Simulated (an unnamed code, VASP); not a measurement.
# SiGe in two plane-wave programs

One calculation is typed for both programs; each brings its own data sets. How far apart do they land? Of the first pair: The structure shown is the start of the unnamed-code relaxation below; VASP solves that cell, so the two are compared at the walk's first step.

Calculated with the unnamed code; plane waves, with VASP 6.6.1 beside it; LDA.

### Step 1. Starting point

The cell holds 2 atoms: 1 Si and 1 Ge. Cell: a = 3.960 Å, b = 3.960 Å, c = 24.900 Å, α = 90.0°, β = 90.0°, γ = 120.0°. Vacuum lies along c. The height across the vacuum is the one that the program set for its solve, not the one typed.

Coordinates:

```cif
data_structure
_symmetry_space_group_name_H-M 'P 1'
_symmetry_Int_Tables_number 1
_cell_length_a 3.9600
_cell_length_b 3.9600
_cell_length_c 24.9000
_cell_angle_alpha 90.000
_cell_angle_beta 90.000
_cell_angle_gamma 120.000
_cell_volume 338.16
loop_
_atom_site_label
_atom_site_type_symbol
_atom_site_fract_x
_atom_site_fract_y
_atom_site_fract_z
_atom_site_occupancy
Si1 Si 0.33333 0.66667 0.41265 1
Ge2 Ge 0.66667 0.33333 0.39056 1
```

### Step 2. The unnamed code: relaxation, LDA

The unnamed code runs on its default PAW (the set named soft_2) files.

The two programs are compared at the cell with which this relaxation starts, whose forces are those of its first step.

Contents of input.yaml:

```yaml
crystal:
  lattice:
    - [3.96, 0.0, 0.0]
    - [-1.98, 3.42946, 0.0]
    - [0.0, 0.0, 20.0]
  atoms:
    - { symbol: Si, position: [0.333333, 0.666667, 0.51375] }
    - { symbol: Ge, position: [0.666667, 0.333333, 0.48625] }
  periodic: [true, true, false]
kpoints:
  mp_grid: { grid: [12, 12, 1] }
hamiltonian:
  xc: lda
scf:
  occupations: { method: gaussian, width: 0.1 }
output:
  forces: true
  stress: true
  eigenvalues: true
  write_density: true
  write_potential: true
  elf: true
  volumetric_format: npy
relax:
  adjacent_minimum: "off"
  f_tol: 0.005
  max_steps: 80
  cell: { stress_2d_tol: 0.02 }
```

Run with:

```console
$ dft run input.yaml --threads 8 --pin off --max-ram 14336MiB --backend cpu --events-out ev --progress --plain --runs-dir out
```

Numbers of over 12 decimals in the logs are rounded to 6 here.

What it wrote:

```text
Warning: crystal.periodic: the lattice vector that does not repeat stood 0.000° off the slab's normal, 20.000 Å along it as the deck builds it. The run solves the slab on a vector along the normal, 24.900 Å long, with every atom where it was (on the deck's vector they left 19.45 Å outside them, and the widest stretch free of ions among them is 0.55 Å). A fractional position that the run reports is one of the run's ce [...]
Warning: the atoms were moved onto the symmetric positions of the space group found under crystal.symmetry.tolerance 1.0e-5 (fractional; no operation is sought that the atoms, as they stand in a round, miss by more than twice it, and no atom is moved by as much as it), and the run uses the moved positions. Before a round's move an operation carried an atom to 3.96e-6 Å from where it should land, the largest such dist [...]
[...]
SCF iter   6: F=-4822.971705 eV  HF=-4822.971705 eV  |F-HF|=1.82e-11  |Δ(HF+E_count)|=   4.39e-8  Δρ=9.36e-7  dr2=2.49e-9  ethr=1.21e-10  ⟨swp⟩=8.7  Hψ=1717  notcnv=0
SCF 3 converged in 6 iterations: F = -4822.971705 eV  dr2 = 2.49e-9
relax step   3: F+E_penalty+E_count = -4822.97170498 eV  Δ(F+E_penalty+E_count) = -7.479e-3 eV  max|allowed force component| = 1.468e-3 eV/Å  Δτ_max = 0.0100 Å  P = +0.110 N/m  Ω = 323.010 Å³  energy of the carried Pulay correction = +4.097e-4 eV  fix = [c, alpha, beta]  reactions: c +0.000 N/m  (6 SCF iters, dr2 threshold 2.00e-7 eV, accepted)
[...]
relax step   4: F+E_penalty+E_count = -4822.97179731 eV  Δ(F+E_penalty+E_count) = -9.233e-5 eV  max|allowed force component| = 3.266e-3 eV/Å  Δτ_max = 0.0012 Å  P = -0.003 N/m  Ω = 323.826 Å³  energy of the carried Pulay correction = +3.872e-4 eV  fix = [c, alpha, beta]  reactions: c -0.000 N/m  (5 SCF iters, dr2 threshold 2.71e-8 eV, accepted)
[...]
relax step   5: F+E_penalty+E_count = -4822.97144861 eV  Δ(F+E_penalty+E_count) = +3.487e-4 eV  max|allowed force component| = 3.224e-3 eV/Å  Δτ_max = 0.0000 Å  P = -0.004 N/m  Ω = 323.826 Å³  fix = [c, alpha, beta]  reactions: c -0.000 N/m  stress off target by 4.40e-3 N/m on what of the cell is left free  SCF on the basis re-selected at this cell (its energy is not comparable with the rows above)  (6 SCF iters)
basis re-selected at this cell: Δ(F+E_penalty+E_count) = +3.487e-4 eV, ΔP = -0.002 N/m vs the last step (what re-selecting the basis moved, of the pressure what is left beyond the Pulay correction that the steps carried, after the strain that the cell walked since its last selection, with what the two solves' SCF thresholds leave and, on support functions, any second-order correction that the steps lacked; it is no m [...]
WARN: The output density's exchange-correlation potential varies sharply where the density is thin. Do not read a vacuum level from v_tot or v_xc, or from such a field of the output density. On a cell that repeats whose density bears no net charge and no dipole along the vacuum's axis use v_es (v_loc + v_h of the components); under efield.dipole_correction with no amplitude use v_es + v_field, which holds any externa [...]
SCF converged after 6 iterations
Free energy (F): -4822.971449 eV
Harris-Foulkes:  -4822.971449 eV  (|F-HF|=9.09e-12)
Internal energy: -4822.969957 eV  (E = F + TS)
E sigma→0 (E₀):  -4822.970703 eV
Entropy (-TS):   -0.001492 eV (-0.746 meV/atom)
Fermi energy:    -4.722364 eV
--- Per-component energies (eV) ---
  E_band       = -370.659362
  E_kinetic    = 150.624507
  E_local      = -15175.123119  (includes V_loc(G=0)·N_el)
  E_nonlocal   = 448.613421
  E_hartree    = 7317.241930
  E_xc         = -128.625046
  E_vxc        = -110.378244  (∫ρ·V_xc dr)
  E_paw        = -2426.769097  (= ΣΔE_a)
  E_vpaw       = -318.880077  (= ΣTr[D̂ρ^β])
  E_aug_tail   = 0.000318  (compensation charges beyond the density's cutoff)
  E_ewald      = 4989.074473
  E_core_change = 1.992657  (= ΣΔE_core)
  E_smearing   = -0.001492  (= −TS)
  E_closure    = -0.000000  (closes the sum)
  Σ components = -4822.971449   (vs F -4822.971449, Δ=0.00e0)
--- Forces (eV/Å), atoms counted from 1 ---
  atom   1  Si     0.00000000    -0.00000000    -0.00298723
  atom   2  Ge     0.00000000     0.00000000     0.00346172
  max |Σ_I F_I| component: 4.74e-4 eV/Å
--- 2D stress c σ (N/m, compression-positive) ---
       -0.004396      -0.000000      -0.000000
       -0.000000      -0.004396      -0.000000
       -0.000000      -0.000000      -0.000000
  P = ½ c Tr σ = -0.0044 N/m
--- Band table (eV; the first three rows and the last of 19) ---
  k-point 0: bands = ["-29.2625", "-29.2373", "-29.2373", "-29.2084", "-29.2084", "-16.2927", "-8.0769", "-5.5922", "-5.5922", "-3.4049", "-2.2699", "-1.2205", "-1.2205"]
  k-point 1: bands = ["-29.2620", "-29.2376", "-29.2371", "-29.2085", "-29.2079", "-16.2113", "-8.0428", "-6.3595", "-5.7570", "-2.7804", "-2.2050", "-1.2375", "-0.9045"]
  k-point 2: bands = ["-29.2607", "-29.2383", "-29.2367", "-29.2088", "-29.2063", "-15.9692", "-8.2606", "-7.2774", "-6.1329", "-2.5551", "-2.1123", "-0.5048", "-0.0873"]
  k-point 18: bands = ["-29.2537", "-29.2408", "-29.2371", "-29.2060", "-29.2029", "-13.4403", "-12.4461", "-9.1045", "-4.7446", "-4.7001", "-0.5673", "1.5081", "1.8233"]
--- Relaxed structure (4 steps of the walk, 4 accepted, 1 SCFs on fresh bases) ---
  F+E_penalty+E_count = -4822.97144861 eV   max|allowed force component| = 3.224e-3 eV/Å   (the final SCF, on the basis selected at the relaxed cell)
  cell:  # Å, volume = 323.8259 Å³
    - [3.875170, 0, 0]
    - [-1.937585, 3.355996, 0]
    - [0, 0, 24.900000]
  atoms:
    - { symbol: Si, position: [0.333333, 0.666667, 0.412545] }
    - { symbol: Ge, position: [0.666667, 0.333333, 0.390668] }
```

Run time: 9.3 s. Hardware: 8 threads of Arm Neoverse V1, shared host.

### Step 3. VASP: single point, LDA, start cell

The same cell, functional (in two slightly different forms), mesh and smearing now go to VASP, with its own data sets.

Lines of VASP's logs that name or quote its potential files are left out.

Contents of INCAR:

```
SYSTEM = SiGe
PREC = Accurate
ENCUT = 410
EDIFF = 1E-06
NELM = 120
ISMEAR = 0
SIGMA = 0.1
LREAL = .FALSE.
ALGO = Normal
GGA = CA
NBANDS = 15
LORBIT = 11
LWAVE = .FALSE.
LCHARG = .FALSE.
ISIF = 2
LDIPOL = .TRUE.
IDIPOL = 3
DIPOL = 0.5 0.5 0.402
LVHAR = .TRUE.
LASPH = .TRUE.
GGA_COMPAT = .FALSE.
NELMDL = -8
KPAR = 2
```

Contents of POSCAR:

```
SiGe
1.0
    3.9600000000      0.0000000000      0.0000000000
   -1.9800000000      3.4294600000      0.0000000000
    0.0000000000      0.0000000000     24.9000000000
Si Ge
1 1
Direct
    0.3333333819      0.6666667639      0.4126506024
    0.6666666181      0.3333332361      0.3905622490
```

Contents of KPOINTS:

```
Automatic mesh
0
Gamma
12 12 1
0 0 0
```

Potentials, in the order of the species: Si and Ge_d (LDA family, release 64).

Run with:

```console
$ mpirun -np 2 vasp_std
```

What it wrote:

```text
[banner, memory and clock lines left out]
running    2 mpi-ranks, on    1 nodes
 distrk:  each k-point on    1 cores,    2 groups
 distr:  one band on    1 cores,    1 groups

 POSCAR found type information on POSCAR SiGe
 POSCAR found :  2 types and       2 ions
 LDA part: xc-table for (Slater(with rela. corr.)+CA(PZ))
 , standard interpolation
 POSCAR, INCAR and KPOINTS ok, starting setup
 FFT: planning ... GRIDC
 FFT: planning ... GRID_SOFT
 FFT: planning ... GRID
 WAVECAR not read
 entering main loop
       N       E                     dE             d eps       ncg     rms          rms(c)
DAV:   1     0.788993052551E+02    0.78899E+02   -0.74329E+03   706   0.837E+02
DAV:   2    -0.212770225763E+01   -0.81027E+02   -0.78765E+02   705   0.189E+02
DAV:   3    -0.959375533515E+01   -0.74661E+01   -0.74349E+01   768   0.706E+01
[... 6 lines left out ...]
DAV:  10    -0.971929886334E+01    0.91712E-01   -0.18125E-01   780   0.274E+00    0.187E-01
DAV:  11    -0.971976848227E+01   -0.46962E-03   -0.16292E-02   780   0.968E-01    0.121E-01
DAV:  12    -0.971947531760E+01    0.29316E-03   -0.11165E-03   876   0.213E-01    0.799E-02
DAV:  13    -0.971940749420E+01    0.67823E-04   -0.44973E-04   738   0.109E-01    0.341E-02
DAV:  14    -0.971948767884E+01   -0.80185E-04   -0.41175E-05   774   0.710E-02    0.239E-02
[...]
DAV:  18    -0.972069633150E+01   -0.63351E-04   -0.75618E-06   696   0.152E-02    0.666E-03
DAV:  19    -0.972079783333E+01   -0.10150E-03   -0.56671E-06   573   0.103E-02    0.163E-03
DAV:  20    -0.972084639341E+01   -0.48560E-04   -0.21605E-06   585   0.709E-03    0.155E-03
DAV:  21    -0.972088803882E+01   -0.41645E-04   -0.21771E-06   599   0.402E-03    0.667E-04
DAV:  22    -0.972089878081E+01   -0.10742E-04   -0.31469E-07   600   0.269E-03    0.348E-04
DAV:  23    -0.972090647199E+01   -0.76912E-05   -0.33370E-07   546   0.174E-03    0.124E-04
DAV:  24    -0.972090754275E+01   -0.10708E-05   -0.23499E-08   579   0.766E-04    0.149E-04
DAV:  25    -0.972090800018E+01   -0.45743E-06   -0.83574E-09   530   0.549E-04
   1 F= -.97209080E+01 E0= -.97201417E+01  d E =-.153263E-02
```

From OUTCAR (step 3):

```text
ion  position               nearest neighbor table
   1  0.333  0.667  0.413-   2 2.35   2 2.35   2 2.35
   2  0.667  0.333  0.391-   1 2.35   1 2.35   1 2.35

  LATTYP: Found a hexagonal cell.
 ALAT       =     3.9600000000
 C/A-ratio  =     6.2878787879

 Subroutine GETGRP returns: Found  6 space group operations
 (whereof  6 operations were pure point group operations)

The static configuration has the point symmetry C_3v.

 Found     19 irreducible k-points:

   k-points           NKPTS =     19   k-points in BZ     NKDIM =     19   number of bands    NBANDS=     15

   dimension x,y,z NGX =    28 NGY =   28 NGZ =  168
   dimension x,y,z NGXF=    56 NGYF=   56 NGZF=  336

   ENCUT  =  410.0 eV  30.13 Ry    5.49 a.u.   6.54  6.54 41.11*2*pi/ulx,y,z

   NELECT =      18.0000    total number of electrons

 k-points in reciprocal lattice and weights: Automatic mesh
   0.00000000  0.00000000  0.00000000       0.007
   0.08333333 -0.00000000  0.00000000       0.042
   0.16666667  0.00000000  0.00000000       0.042
   0.25000000 -0.00000000  0.00000000       0.042
   0.33333333 -0.00000000  0.00000000       0.042
   0.41666667 -0.00000000  0.00000000       0.042
   0.50000000 -0.00000000  0.00000000       0.021
   0.08333333  0.08333333  0.00000000       0.042
   0.16666667  0.08333333  0.00000000       0.083
[...]
0.33333333  0.25000000  0.00000000       0.083
   0.33333333  0.33333333  0.00000000       0.014

 dipolmoment           0.000000      0.000000      0.002838 electrons x Angstroem

 average (electrostatic) potential at core
       1 -94.7555       2 -83.3758

 E-fermi :  -3.4954

 k-point     1 :       0.0000    0.0000    0.0000
  band No.  band energies     occupation
    ...
      5     -28.0297      2.00000
      6     -14.7707      2.00000
      7      -6.7252      2.00000
      8      -4.4303      2.00000
      9      -4.4303      2.00000
     10      -2.6783      0.00000
     11      -1.0069      0.00000
     12      -0.1312      0.00000
     13      -0.1312      0.00000
     14       1.0077      0.00000
    ...

 k-point     2 :       0.0833   -0.0000    0.0000
  band No.  band energies     occupation
    ...
      5     -28.0292      2.00000
      6     -14.6936      2.00000
      7      -6.7207      2.00000
      8      -5.1903      2.00000
      9      -4.5820      2.00000
     10      -1.9918      0.00000
     11      -0.9618      0.00000
     12      -0.1659      0.00000
     13       0.1650      0.00000
     14       1.0935      0.00000
    ...

 k-point     3 :       0.1667    0.0000    0.0000
  band No.  band energies     occupation
    ...
      5     -28.0277      2.00000
      6     -14.4644      2.00000
      7      -7.0853      2.00000
      8      -5.9303      2.00000
      9      -4.9309      2.00000
     10      -1.5939      0.00000
     11      -0.8937      0.00000
     12       0.3912      0.00000
     13       0.9352      0.00000
     14       1.3422      0.00000
    ...

  Total       -1.5987113     -1.5987108     -0.1280985      0.0000000     -0.0000000      0.0000000
  in kB       -7.5746114     -7.5746088     -0.6069240      0.0000000     -0.0000000      0.0000000
  external PRESSURE =      -5.2520481 kB  Pullay stress =       0.0000000 kB

  energy-cutoff  :      410.00
  volume of cell :      338.16
      direct lattice vectors                 reciprocal lattice vectors
     3.960000000  0.000000000  0.000000000     0.252525253  0.145795548  0.000000000
    -1.980000000  3.429460000  0.000000000     0.000000000  0.291591096  0.000000000
     0.000000000  0.000000000 24.900000000     0.000000000  0.000000000  0.040160643

 POSITION                                       TOTAL-FORCE (eV/Angst)
 -----------------------------------------------------------------------------------
     -0.00000      2.28631     10.27500         0.000000     -0.000000     -0.125429
      1.98000      1.14315      9.72500        -0.000000      0.000000      0.125429
 -----------------------------------------------------------------------------------
    total drift:                               -0.000001      0.000230     -0.002805

  FREE ENERGIE OF THE ION-ELECTRON SYSTEM (eV)
  ---------------------------------------------------
  free  energy   TOTEN  =        -9.7209080002 eV

  energy  without entropy=       -9.7193753738  energy(sigma->0) =       -9.72014169

 vacuum level on the upper side and lower side of the slab         1.285         1.247

 total charge
# of ion       s       p       d       tot
------------------------------------------
    1        0.804   0.835   0.000   1.639
    2        1.163   1.244  10.010  12.417
--------------------------------------------------
tot          1.967   2.078  10.010  14.056

[... 3 further parts left out ...]
```

The gap is read on the k-mesh alone, so it is an upper bound where the band edges lie off the mesh. The gap is under twice the smearing width, so the edge states are partly filled and the run can't tell a small gap from a semimetal.

### Step 4. Comparison

Known differences besides the potentials themselves: the two LDA forms differ slightly; the unnamed code cuts the interaction across the vacuum, VASP repeats the sheet with a dipole correction (LDIPOL); VASP's log shows a relativistic correction to its local exchange, the unnamed code's none; the unnamed code takes its cutoff from its data sets, VASP runs at 410 eV. Total energies have different zeros and are not compared.

Forces (eV/Å; atoms numbered as in POSCAR):

| atom | unnamed code x, y, z | VASP x, y, z |
| --- | --- | --- |
| Si1 | 0.000, 0.000, -0.123 | 0.000, 0.000, -0.125 |
| Ge2 | 0.000, 0.000, 0.124 | 0.000, 0.000, 0.125 |

The forces differ by 1.0 meV/Å r.m.s., which is 1.4 % of the r.m.s. force of 0.072 eV/Å (both taken over all components). Where the cell holds vacuum, a pressure given here is an average over it and none of the material.

### Step 5. VASP: zone-centre phonons, LDA, pair 2

Second derivatives magnify differences that forces hide, and they need a tight electronic threshold.

INCAR: that of step 3 with these lines changed.

```diff
@@ -2,4 +2,4 @@
 PREC = Accurate
-ENCUT = 410
-EDIFF = 1E-06
+ENCUT = 500
+EDIFF = 1E-08
 NELM = 120
@@ -19,2 +19,3 @@
 LVHAR = .TRUE.
+IBRION = 8
 LASPH = .TRUE.
```

Contents of POSCAR:

```
SiGe
1.0
    3.8751922571      0.0000000000      0.0000000000
   -1.9375961286      3.3560149392      0.0000000000
    0.0000000000      0.0000000000     24.9000000000
Si Ge
1 1
Direct
    0.3333333333      0.6666666667      0.4125196984
    0.6666666667      0.3333333333      0.3906931530
```

KPOINTS is that of step 3.

Run with:

```console
$ mpirun -np 2 vasp_std
```

What it wrote:

```text
[... set-up lines as in an earlier step ...]
 entering main loop
       N       E                     dE             d eps       ncg     rms          rms(c)
DAV:   1     0.861786301041E+02    0.86179E+02   -0.78476E+03   658   0.959E+02
DAV:   2    -0.152035350428E+01   -0.87699E+02   -0.83886E+02   703   0.200E+02
DAV:   3    -0.965199229673E+01   -0.81316E+01   -0.81066E+01   739   0.747E+01
DAV:   4    -0.100538915192E+02   -0.40190E+00   -0.40172E+00   787   0.208E+01
[...]
DAV:  26    -0.975503635860E+01   -0.37354E-07   -0.45554E-10   607   0.220E-04    0.778E-05
DAV:  27    -0.975503637956E+01   -0.20964E-07   -0.14499E-10   495   0.118E-04    0.947E-06
DAV:  28    -0.975503638522E+01   -0.56507E-08    0.21516E-11   537   0.735E-05
   1 F= -.97550364E+01 E0= -.97542847E+01  d E =-.150342E-02
 Linear response reoptimize wavefunctions to high precision
DAV:   1    -0.975503638689E+01   -0.16726E-08    0.92314E-11   481   0.390E-05
DAV:   2    -0.975503638688E+01    0.45475E-11    0.10951E-10   656   0.247E-05
 Linear response DOF=           4
 Linear response progress:
[...]
RMM:  14    -0.197342477059E+00   -0.14988E-07   -0.56907E-08  5016   0.373E-05    0.188E-06
RMM:  15    -0.197342487891E+00   -0.10832E-07   -0.37544E-08  4831   0.231E-05    0.733E-07
RMM:  16    -0.197342489696E+00   -0.18056E-08   -0.23639E-08  4709   0.173E-05    0.107E-06
 first order change of Fermi-energy  -0.33332E-04
 force on displaced ion       2 direction 1 : -14.307   0.323  -0.000
 Linear response progress:
  Degree of freedom:   4/  4
       N       E                     dE             d eps       ncg     rms          rms(c)
RMM:   1    -0.200260419284E+00   -0.20026E+00    0.10355E+01   671   0.666E+01
RMM:   2    -0.208646531379E+00   -0.83861E-02   -0.15123E-02  1155   0.939E-01    0.260E-01
RMM:   3    -0.200482458658E+00    0.81641E-02   -0.10658E-02  1052   0.654E-01    0.834E-02
RMM:   4    -0.200139257200E+00    0.34320E-03   -0.94692E-04  1087   0.310E-01    0.469E-02
[...]
RMM:  21    -0.200726518080E+00   -0.40875E-07    0.30408E-10  1164   0.272E-05    0.981E-07
RMM:  22    -0.200726550900E+00   -0.32820E-07    0.14987E-09  1179   0.181E-05    0.335E-07
RMM:  23    -0.200726554375E+00   -0.34748E-08    0.37947E-10  1151   0.134E-05    0.167E-07
 first order change of Fermi-energy   0.44808E+00
 force on displaced ion       2 direction 3 :   0.000   0.000  -6.823
 Linear response finished
```

OUTCAR, selected parts (step 5):

```text
  Total        0.0202262      0.0202262     -0.0182743     -0.0000000      0.0000000     -0.0000000
  in kB        0.1000713      0.1000713     -0.0904140     -0.0000000      0.0000000     -0.0000000
  external PRESSURE =       0.0365762 kB  Pullay stress =       0.0000000 kB

 POSITION                                       TOTAL-FORCE (eV/Angst)
 -----------------------------------------------------------------------------------
     -0.00000      2.23734     10.27174         0.000000     -0.000000     -0.002118
      1.93760      1.11867      9.72826        -0.000000      0.000000      0.002118
 -----------------------------------------------------------------------------------
    total drift:                                0.000000     -0.000000     -0.000215

[... 1 part as in an earlier step ...]

[... 1 further part left out ...]
```

Energies printed during the response cycles are not total energies of the cell.

### A fault in the set-up: the dipole correction in a response run

The input of VASP's phonon run in step 5 combines linear response (IBRION = 8) with the dipole correction (LDIPOL). VASP doesn't warn of that, but in this version the combination can spoil the modes that move atoms along the normal. The modes show it: a free slab can be moved in any direction at no cost, so three of them must be zero, yet only two lie within 10 cm⁻¹ of zero.

The rerun leaves the dipole correction out. Changes to INCAR:

```diff
-LDIPOL = .TRUE.
-IDIPOL = 3
-DIPOL = 0.5 0.5 0.402
-LVHAR = .TRUE.
```

Before and after:

| run | LDIPOL |
| --- | --- |
| first run | on |
| rerun | off |
| finite displacements | on |

The modes in cm⁻¹, with imaginary ones negative and each column sorted, so that a row need not be the same vibration throughout:

| no. | first run | rerun | finite displacements |
| --- | --- | --- | --- |
| 1 | -76.5 | -1.3 | -0.9 |
| 2 | -0.1 | -0.2 | 0.0 |
| 3 | -0.1 | -0.2 | 0.0 |
| 4 | 212.5 | 187.8 | 187.5 |
| 5 | 438.5 | 438.6 | 436.5 |
| 6 | 438.5 | 438.6 | 436.5 |

Finite displacements (IBRION = 6) are an independent check, and do work with the dipole correction. Row by row, the rerun and that check differ by at most 2.1 cm⁻¹. The first run was on 2 MPI ranks of Intel Xeon 6975P-C (Granite Rapids), shared host. The new runs used another build of VASP 6.6.1, on 2 MPI ranks of AMD EPYC (Zen 4) in a virtual machine, shared host.

Row by row, the first run and the rerun differ most at no. 1 (-76.5 against -1.3 cm⁻¹) and no. 4 (212.5 against 187.8 cm⁻¹). The new values replace the first ones. The other numbers above are still those of the first settings.

(Continued in part 2 of 2.)

[Lines on the potential files, build, host, timing and source positions are cut from VASP's logs without a mark.]

[Logs are printed without paths, hosts, clocks, repeated set-up lines and the standing remarks that a program may print on its own settings, such as how far it seeks lower states.]

[Hosts, paths, dates, database ids (printed as entryN), source tags and the programs' standing remarks are cut or masked in the printed files.]

[VASP runs that did not converge can be left out without a line of their own.]
